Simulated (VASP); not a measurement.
A run of VASP 6.6.1 is set up as follows.

File INCAR:

```
SYSTEM = Al4In
PREC = Accurate
ENCUT = 600
EDIFF = 1E-6
ISMEAR = 0
SIGMA = 0.1
LREAL = .FALSE.
LASPH = .TRUE.
NELM = 80
ALGO = Normal
ISIF = 3
LWAVE = .FALSE.
LCHARG = .FALSE.
GGA = PE
IBRION = 2
NSW = 100
EDIFFG = -0.01
```

KPOINTS

```
regular mesh
0
G
  8 8 8
  0 0 0
```

Contents of POSCAR:

```
Al4In
1.0
   -3.1310103472      3.1310103472      3.1310103472
    3.1310103472     -3.1310103472      3.1310103472
    3.1310103472      3.1310103472     -3.1310103472
Al In
4 1
Direct
    0.5000000000      0.5000000000      0.5000000000
    0.5000000000      0.0000000000      0.0000000000
    0.0000000000      0.0000000000      0.5000000000
    0.0000000000      0.5000000000      0.0000000000
    0.0000000000      0.0000000000      0.0000000000
```

Potentials or basis: VASP PAW PBE potentials, release 64 (Al, In_d).

Launch:

```sh
$ cat potpaw_PBE.64/Al/POTCAR potpaw_PBE.64/In_d/POTCAR > POTCAR
$ mpirun -np 1 vasp_std > vasp.out
```

(1) Estimate the relaxed volume.

(2) Estimate the relaxed cell.

(3) What does it give for the space group after relaxing (to 0.05 Å)?

Answers

(1) 24.62 Å³/atom.

(2) a = 5.428 Å, b = 5.428 Å, c = 5.428 Å, α = 109.47°, β = 109.47°, γ = 109.47°.

(3) Im-3m (No. 229).

Cost: the PBE cell relaxation behind this (5 atoms in its input) took 3.4 min on one MPI rank of AMD EPYC 7R13. The host was shared, so the time is rough.

A second look at the settings:

The output of the VASP run above holds a warning:

```
Your highest band is occupied at some k-points! Unless you are
performing a calculation for an insulator or semiconductor, without
unoccupied bands, you have included TOO FEW BANDS!! Please increase
the parameter NBANDS in file INCAR to ensure that the highest band
is unoccupied at all k-points. It is always recommended to include
a few unoccupied bands to accelerate the convergence of
molecular-dynamics runs (even for insulators or semiconductors),
since the presence of unoccupied bands improves wavefunction
prediction and helps to suppress 'band-crossings'.
```

With 16 bands the highest one wasn't always empty. A run without an empty band can't tell whether further states should be occupied, and if they should, its results are off.

The run was repeated with this line in the INCAR, and nothing else changed:

```
NBANDS = 23
```

The warning no longer appears.

|  | first run | second run |
| --- | --- | --- |
| relaxed volume per atom (Å³) | 24.62 | 24.62 |
| relaxed length of the first cell vector (Å) | 5.428 | 5.428 |

Here the values hardly move, which could only be known by checking.

Both runs used VASP 6.6.1, the later one in a build with local bug fixes. The second took 123 s on one core of an Intel Xeon 6975P-C, on a shared host.
